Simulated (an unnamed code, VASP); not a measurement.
# Cross-check of SiO2 between VASP and the unnamed code

Aim: how closely do two programs agree when they are given the same cell, functional and k mesh? The cell is taken from a series of runs on this material, whose earlier steps may have relaxed, scaled, displaced or heated it; both programs get it as it stands.

Method: plane waves, with VASP 6.6.1 beside it; LDA, in the unnamed code.

### Step 1. The structure

The cell holds 3 atoms: 1 Si and 2 O. Its edges and angles: a = 2.660 Å, b = 2.660 Å, c = 28.700 Å, α = 90.0°, β = 90.0°, γ = 120.0°. Vacuum lies along c.

### Step 2. The unnamed code: zone-centre phonons, LDA, pair 1

The unnamed code runs on its PAW soft_1 files.

Second derivatives magnify differences that forces hide, and they need a tight electronic threshold.

input.yaml

```yaml
crystal:
  lattice:
    - [2.6601456867, 0.0, 0.0]
    - [-1.3300728434, 2.3037537425, 0.0]
    - [0.0, 0.0, 28.7]
  atoms:
    - { symbol: Si, position: [0.3333333333, 0.6666666667, 0.3484320557] }
    - { symbol: O, position: [0.6666666667, 0.3333333333, 0.3857901883] }
    - { symbol: O, position: [0.6666666667, 0.3333333333, 0.3110739232] }
  periodic: [true, true, false]
kpoints:
  mp_grid: { grid: [12, 12, 1] }
hamiltonian:
  xc: lda
  pseudopotentials: { kind: paw, paw: { folder: soft_1 }, xc_functional: pbe }
scf:
  occupations: { method: fixed }
output:
  eigenvalues: true
phonons:
  method: dfpt
```

On the command line:

```bash
$ dft run input.yaml --threads 4 --pin off --max-ram 16384MiB --backend cpu --events-out ev --progress --plain --runs-dir out
```

Numbers of over 12 decimals in the logs are rounded to 6 here.

Log:

```text
Warning: crystal.symmetry: narrowed to the stabiliser of the run's FFT grids — unitary ops 12 → 6. A phonons.method: dfpt run fills in the rows of the dynamical matrix that it does not solve by its symmetry operations, which is exact only for operations that map its FFT grids onto themselves: filled in by any other, the frequencies could depend on the order in which like atoms are typed, or, by more than the grids' own error, on where the crystal sits among the grids' points. Excluded: 6 operations. The run can therefore solve more perturbations, solve them on more k-points, or both, and cost more. [rest of the remark cut]
Engine: dft, aarch64-unknown-linux-gnu
Pseudopotentials: kind: paw
Pseudopotential: Si, paw, valence charge 4, recommended cutoff 420 eV (normal), soft_1/Si.paw
Pseudopotential: O, paw, valence charge 6, recommended cutoff 420 eV (normal), soft_1/O.paw
Functional definition: SPW92
  exchange = slater_x
  correlation = pw_c
Crystal: 3 atoms, lattice volume = 175.883 Å³
Basis set: ecut = 420 eV, 3485 PW (Γ), exchange–correlation on 36×36×384 points (8 copies of the dense FFT grid, shifted against one another)
Bands: 12, of which v1, the nominal top of the filled ones, is band 8 counted from 1 (7 counted from 0)
Symmetry: 12 space group operations
k-points: 43 of 144 (irreducible under 2 space group operations, time reversal used)
Non-local potential: Si, projectors of the file, l = 0: 2, l = 1: 2, l = 2: 1
Non-local potential: O, projectors of the file, l = 0: 2, l = 1: 2, l = 2: 1
PAW form: soft (Blöchl's): semilocal exchange-correlation on the pseudo side does not see the compensation charge
PAW frozen core: Si, regenerated for the run's functional, and the local potential with it (the file was generated under x = pbe(κ = 0.804, μ = 0.219515), c = pbe(β = 0.066725))
PAW frozen core: O, regenerated for the run's functional, and the local potential with it (the file was generated under x = pbe(κ = 0.804, μ = 0.219515), c = pbe(β = 0.066725))
PAW one-centre angular grid: Si, 110 points (default); XC on 64 Gauss nodes
PAW one-centre angular grid: O, 110 points (default); XC on 64 Gauss nodes
Initial density: superposition of atomic densities (neutral atoms: chi_scale 0, normalization atom)
Initial wavefunctions: pseudopotential atomic-orbital guess
Functional: x = slater, c = lda
SCF iter   1: F=—  HF=-1721.584641 eV  |F-HF|=—  |Δ(HF+E_count)|=         —  Δρ=6.30e-2  dr2=6.94e0  ethr=3.10e-3  ⟨swp⟩=7.6  Hψ=4152  notcnv=0  defer=84
preconditioner: auto → none  [insulator: Δε(μ)=4.628 eV  Ē_g=17.310 eV  n_scr=16 (ndim 8)  ℏωp=11.2 eV  f_vac=0.800  ε∞_Penn≈1.4]
SCF iter   2: F=—  HF=-1720.085547 eV  |F-HF|=—  |Δ(HF+E_count)|=    1.50e0  Δρ=3.99e-2  dr2=1.81e0  ethr=3.10e-3  ⟨swp⟩=6.7  Hψ=2514  notcnv=0  defer=85
SCF iter   3: F=—  HF=-1719.580505 eV  |F-HF|=—  |Δ(HF+E_count)|=   5.05e-1  Δρ=1.04e-2  dr2=7.98e-2  ethr=3.10e-3  ⟨swp⟩=4.2  Hψ=1662  notcnv=0  defer=84
SCF iter   4: F=—  HF=-1719.562259 eV  |F-HF|=—  |Δ(HF+E_count)|=   1.82e-2  Δρ=1.08e-3  dr2=3.47e-3  ethr=4.99e-4  ⟨swp⟩=3.6  Hψ=1146  notcnv=0  defer=86
SCF iter   5: F=—  HF=-1719.561098 eV  |F-HF|=—  |Δ(HF+E_count)|=   1.16e-3  Δρ=2.94e-4  dr2=8.17e-5  ethr=2.17e-5  ⟨swp⟩=3.7  Hψ=1283  notcnv=0  defer=86
SCF iter   6: F=—  HF=-1719.561091 eV  |F-HF|=—  |Δ(HF+E_count)|=   7.63e-6  Δρ=9.00e-5  dr2=7.93e-6  ethr=5.11e-7  ⟨swp⟩=3.5  Hψ=1262  notcnv=0  defer=86
SCF iter   7: F=—  HF=-1719.561089 eV  |F-HF|=—  |Δ(HF+E_count)|=   1.64e-6  Δρ=1.97e-5  dr2=3.52e-7  ethr=4.96e-8  ⟨swp⟩=2.9  Hψ=906  notcnv=0  defer=86
SCF iter   8: F=—  HF=-1719.561089 eV  |F-HF|=—  |Δ(HF+E_count)|=   3.60e-7  Δρ=1.23e-6  dr2=3.22e-9  ethr=2.20e-9  ⟨swp⟩=3.1  Hψ=1120  notcnv=0  defer=86
SCF iter   9: F=-1719.561089 eV  HF=-1719.561089 eV  |F-HF|=2.02e-11  |Δ(HF+E_count)|=  6.28e-10  Δρ=1.72e-7  dr2=1.18e-11  ethr=1.00e-12  ⟨swp⟩=21.6  Hψ=7698  notcnv=0
SCF 1 converged in 9 iterations: F = -1719.561089 eV  dr2 = 1.18e-11
  greatest PAW one-centre occupation: 0.866 electrons in one spin orbital (limit 2), on the O atom at site 2 (counted from 0), in its partial waves of l = 0
DFPT response loops at Γ: preconditioner auto → none (the input reference at scf.mixing.eps_inf says where Resta's filter doesn't serve); β = 0.50; Broyden in place of MSR1
SCF converged after 9 iterations
Free energy (F): -1719.561089 eV
Harris-Foulkes:  -1719.561089 eV  (|F-HF|=2.02e-11)
Internal energy: -1719.561089 eV  (E = F + TS)
E sigma→0 (E₀):  -1719.561089 eV
Fermi energy:    -8.882624 eV
--- Per-component energies (eV) ---
  E_band       = -263.500040
  E_kinetic    = 383.464809
  E_local      = -23281.243525  (includes V_loc(G=0)·N_el)
  E_nonlocal   = 128.673615
  E_hartree    = 11413.461484
  E_xc         = -198.111226
  E_vxc        = -231.073940  (∫ρ·V_xc dr)
  E_paw        = -787.804929  (= ΣΔE_a)
  E_vpaw       = -90.245577  (= ΣTr[D̂ρ^β])
  E_aug_tail   = 0.001596  (compensation charges beyond the density's cutoff)
  E_ewald      = 10621.718913
  E_core_change = 0.278174  (= ΣΔE_core)
  E_smearing   = -0.000000  (= −TS)
  E_closure    = 0.000000  (closes the sum)
  Σ components = -1719.561089   (vs F -1719.561089, Δ=0.00e0)
--- Band table (eV; the first three rows and the last of 43) ---
  k-point 0: bands = [... 4 lower, -11.2755, -9.9801, -9.8000, -9.8000, -6.0806, -0.9830 (-0.9831°), -0.2966, 0.0543]
  k-point 1: bands = [... 4 lower, -11.3914, -10.2279, -9.9168, -9.8796, -5.5561, -0.6512 (-0.6512°), -0.1283, 0.2896]
  k-point 2: bands = [... 4 lower, -11.6908, -11.2686, -10.0901, -9.7501, -4.6693, -0.2780 (-0.2780°), 0.1113, 0.3992]
  k-point 42: bands = [... 4 lower, -14.0186, -13.2429, -12.0917, -9.0118, -3.6079, -1.5605, 2.3612, 3.4237]
  ° read free of the cell's end (the report's vacuum.weakly_bound_levels)
--- Phonons (Γ-DFPT): 6 representative perturbations + reference, on 43 of 144 k-points (Σ response iterations 25) ---
  ASR residual: 1.151e-4 → 0.000e0 eV/Å²; symmetrization residual: 1.630e-5 eV/Å²
  The last average, over the group as it would stand without the narrowing to the FFT grids, took up to 8.853e-7 eV/Å² of the zone centre's force constants
  ASR residual per site (eV/Å²): 8.43e-5 1.15e-4 1.15e-4
  Γ frequencies (cm⁻¹): -320.37 -320.37 0.00 0.00 0.00 395.67 395.67 854.28 857.97
  non-analytic LO–TO correction: not included (Born effective charges unavailable; polar crystals: no LO–TO splitting at Γ)
```

It took 15 s on 4 threads of Arm Neoverse V1, shared host; peak memory 0.58 GiB.

In the SCF lines HF is the Harris–Foulkes energy and dr2 the Hartree energy of the density residual, in eV; the loop may stop once dr2 is under the threshold and the program's other checks hold. Hψ counts applications of the Hamiltonian.

[end of part 1 of 3]

[Lines on the potential files, build, host, timing and source positions are cut from VASP's logs without a mark.]

[Logs are printed without paths, hosts, clocks, repeated set-up lines and the standing remarks that a program may print on its own settings, such as how far it seeks lower states.]

[Hosts, paths, dates, database ids (printed as entryN), source tags and the programs' standing remarks are cut or masked in the printed files.]

[VASP runs that did not converge can be left out without a line of their own.]
